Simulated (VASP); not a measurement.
# Ir (P6_3/mmc) in VASP: further runs, part 2 of 2

VASP 6.6.1. The steps go on from the part before.

### Step 4. Relaxation of cell and atoms, PBEsol

This run uses another cell than the first one: it holds 4 atoms, not 2.

File INCAR:

```
SYSTEM = Ir
PREC     = Accurate       ! precision mode
ENCUT    = 600            ! plane-wave cutoff, eV
EDIFF    = 1E-7           ! SCF threshold, eV
ISMEAR   = 0              ! smearing method
SIGMA    = 0.1            ! smearing width, eV
LREAL    = .FALSE.        ! projectors in reciprocal space
LASPH    = .TRUE.         ! aspherical terms in the spheres
NELM     = 100            ! most SCF steps
ALGO     = Normal         ! electronic algorithm
ISIF     = 3              ! what is computed and relaxed
LWAVE    = .FALSE.        ! write WAVECAR
LCHARG   = .FALSE.        ! write CHGCAR
GGA      = PS             ! functional
IBRION   = 2              ! ionic algorithm
NSW      = 100            ! ionic steps
EDIFFG   = -0.01          ! ionic threshold
```

File KPOINTS:

```
Automatic mesh
0
G
  21 21 6
  0 0 0
```

File POSCAR:

```
Ir
1.0
    2.7172685722      0.0000000000      0.0000000000
   -1.3586342861      2.3532236124      0.0000000000
    0.0000000000      0.0000000000      8.8062083452
Ir
4
Direct
    0.0000000000      0.0000000000      0.0000000000
    0.0000000000      0.0000000000      0.5000000000
    0.3333333333      0.6666666667      0.7500000000
    0.6666666667      0.3333333333      0.2500000000
```

Potentials or basis: VASP PAW PBE potentials, release 64 (Ir).

Started as:

```console
cat potpaw_PBE.64/Ir/POTCAR > POTCAR
mpirun -np 1 vasp_std > vasp.out
```

OUTCAR:

```text
SYSTEM = Ir
   PREC = Accurate
   ENCUT = 600
   EDIFF = 1E-7
   ISMEAR = 0
   LREAL = .FALSE.
   LASPH = .TRUE.
   NELM = 100
   ISIF = 3
   GGA = PS
   IBRION = 2
   NSW = 100
   EDIFFG = -0.01

 ion  position               nearest neighbor table
   1  0.000  0.000  0.000-   3 2.70   4 2.70   3 2.70   4 2.70   4 2.70   3 2.70
   2  0.000  0.000  0.500-   3 2.70   4 2.70   3 2.70   4 2.70   4 2.70   3 2.70
   3  0.333  0.667  0.750-   1 2.70   2 2.70   1 2.70   2 2.70   1 2.70   2 2.70
   4  0.667  0.333  0.250-   1 2.70   2 2.70   1 2.70   2 2.70   1 2.70   2 2.70

  LATTYP: Found a hexagonal cell.
 ALAT       =     2.7172685722
 C/A-ratio  =     3.2408310446

  Lattice vectors:

 A1 = (   2.7172685722,   0.0000000000,   0.0000000000)
 A2 = (  -1.3586342861,   2.3532236124,   0.0000000000)
 A3 = (   0.0000000000,   0.0000000000,   8.8062083452)

[... 340 lines left out ...]
  free energy    TOTEN  =       -39.14638976 eV

  energy without entropy =      -39.12787356  energy(sigma->0) =      -39.13713166

 E-fermi :  10.3180     XC(G=0): -14.1154

 val. band max:       10.3138479794   @ k =   0.1905   0.1429   0.1667
 cond. band min:      10.3218449452   @ k =   0.0952   0.0476   0.3333
 fundamental gap:      0.0079969658
 Fermi energy:        10.3180456665

 k-point     1 :       0.0000    0.0000    0.0000
  band No.  band energies     occupation
      1      -0.9294      2.00000
      2       1.2763      2.00000
      3       1.3153      2.00000
      4       2.1208      2.00000
      5       5.8520      2.00000
      6       5.8963      2.00000
[... 589 lines left out ...]
     21      10.4751      0.02633
     22      10.8018      0.00000

 [... further k-points ...]

------------------------ aborting loop because EDIFF is reached ----------------------------------------

  FORCE on cell =-STRESS in cart. coord.  units (eV):
  Direction    XX          YY          ZZ          XY          YZ          ZX
  --------------------------------------------------------------------------------------
  -------------------------------------------------------------------------------------
  Total       -0.0014767     -0.0014767     -0.0082769     -0.0000000      0.0000000      0.0000000
  in kB       -0.0419078     -0.0419078     -0.2348883     -0.0000000      0.0000000      0.0000000
  external PRESSURE =      -0.1062347 kB  Pullay stress =       0.0000000 kB
[... 19 lines left out ...]
  FREE ENERGIE OF THE ION-ELECTRON SYSTEM (eV)
  ---------------------------------------------------
  free  energy   TOTEN  =       -39.1463897552 eV

  energy  without entropy=      -39.1278735602  energy(sigma->0) =      -39.13713166

 reached required accuracy - stopping structural energy minimisation
```

OSZICAR:

```text
N       E                     dE             d eps       ncg     rms          rms(c)
DAV:   1     0.411908281849E+03    0.41191E+03   -0.17987E+04  8448   0.184E+03
DAV:   2    -0.122133294331E+02   -0.42412E+03   -0.40923E+03  8538   0.506E+02
[... 49 lines left out ...]
DAV:   3    -0.391464140891E+02    0.74795E-03   -0.28376E-03 11224   0.495E-01    0.639E-02
DAV:   4    -0.391464146646E+02   -0.57549E-06   -0.32277E-04 12722   0.227E-01    0.478E-02
DAV:   5    -0.391463931727E+02    0.21492E-04   -0.15487E-04 12248   0.161E-01    0.180E-02
DAV:   6    -0.391463897082E+02    0.34645E-05   -0.17078E-05 10902   0.465E-02    0.503E-03
DAV:   7    -0.391463898548E+02   -0.14660E-06   -0.13816E-06 10416   0.118E-02    0.291E-03
DAV:   8    -0.391463897552E+02    0.99661E-07   -0.19247E-07  4452   0.518E-03
   5 F= -.39146390E+02 E0= -.39137132E+02  d E =-.460541E-03
```

It took 13 min on 1 thread of Intel Xeon Platinum 8375C at 2.90GHz (Ice Lake), shared host; peak memory 0.37 GiB.

Results:

```
Free energy                           : -39.1464 eV
Relaxed volume                        : 14.11 Å³/atom
Relaxed cell                          : a = 2.714 Å, b = 2.714 Å, c = 8.853 Å, α = 90.00°, β = 90.00°, γ = 120.00°
Space group after relaxing (to 0.1 Å) : P6_3/mmc (No. 194)
Energy gained by relaxing             : 0.7 meV/atom
Ionic steps                           : 5
Pressure after relaxing               : 0.0 GPa
```

The path:
```csv
step,energy change (eV),largest force (eV/Å),pressure (GPa),volume (Å³)
1,0.0000,0.0000,1.04,56.31
2,0.0075,0.0000,-3.98,57.06
3,-0.0025,0.0000,-0.70,56.56
4,-0.0012,0.0000,1.37,56.26
5,-0.0030,0.0000,-0.01,56.46
```

Final structure:
```
Ir
1.0
     2.71361    0.00000    0.00000
    -1.35681    2.35006    0.00000
     0.00000    0.00000    8.85295
Ir
4
Cartesian
  0.0000 0.0000 0.0000
  0.0000 0.0000 4.4265
  0.0000 1.5667 6.6397
  1.3568 0.7834 2.2132
```

Levels at points of the mesh, in eV from the Fermi level:
```tsv
k point	band 15	band 16	band 17	band 18	band 19	band 20	band 21	band 22
(0.00, 0.00, 0.00)	-3.36	-1.82	-1.82	-1.06	-1.06	-0.85	-0.36	-0.36
(0.00, 0.00, 0.50)	-2.77	-2.77	-1.41	-1.41	-1.41	-1.41	0.20	0.20
```

Caveat: the highest band isn't always empty, so the run may have too few bands; the PAW data sets were made with another functional, which shifts forces and pressure a little; spin-orbit coupling is left out, which moves the levels of the heavy elements.

### Step 5. Overview

```tsv
task	cell	k mesh	cutoff (eV)	gap on the mesh (eV)	pressure (GPa)	relaxed volume (Å³/atom)
single point	a = 2.719, b = 2.719, c = 4.408 Å, angles 90.0, 90.0, 120.0°, 2 atoms, atomic positions A	18 × 18 × 10	520	none	1.0	-
relaxation of cell and atoms	relaxed from a = 2.717, b = 2.717, c = 4.408 Å, angles 90.0, 90.0, 120.0°, 2 atoms, atomic positions A	18 × 18 × 10	600	none	0.0	14.15
relaxation of cell and atoms	relaxed from a = 2.717, b = 2.717, c = 8.806 Å, angles 90.0, 90.0, 120.0°, 4 atoms, atomic positions B	21 × 21 × 6	600	-	0.0	14.11
```

Alike in all rows: level PBEsol; potentials or basis VASP PAW PBE potentials, release 64 (Ir); no spin polarisation; smearing gaussian 0.1 eV.

Caveats: the PAW data sets were made with another functional, which shifts forces and pressure a little; spin-orbit coupling is left out, which moves the levels of the heavy elements; the highest band isn't always empty, so the run may have too few bands (at least some runs).

Total energies depend on the potentials used, so only differences within one code and one set of settings carry meaning.

Refining the calculation:

The output of one of the VASP runs behind these results (Ir, PBEsol, 21×21×6 mesh) holds a warning:

```
Your highest band is occupied at some k-points! Unless you are
performing a calculation for an insulator or semiconductor, without
unoccupied bands, you have included TOO FEW BANDS!! Please increase
the parameter NBANDS in file INCAR to ensure that the highest band
is unoccupied at all k-points. It is always recommended to include
a few unoccupied bands to accelerate the convergence of
molecular-dynamics runs (even for insulators or semiconductors),
since the presence of unoccupied bands improves wavefunction
prediction and helps to suppress 'band-crossings'.
```

With 22 bands the highest one wasn't always empty. A run without an empty band can't tell whether further states should be occupied, and if they should, its results are off.

So the calculation was run again with this line in the INCAR, all else as before:

```
NBANDS = 31
```

The warning no longer appears.

|  | first run | second run |
| --- | --- | --- |
| energy per atom, σ → 0 (eV) | -9.7843 | -9.7843 |
| relaxed volume per atom (Å³) | 14.11 | 14.11 |
| relaxed length of the first cell vector (Å) | 2.714 | 2.714 |
| relaxed length of the third cell vector (Å) | 8.853 | 8.853 |

Here the values hardly move, which could only be known by checking.

Both runs used VASP 6.6.1, the later one in a build with local bug fixes. The second took 10 min on one core of an Intel Xeon 6975P-C, on a shared host.
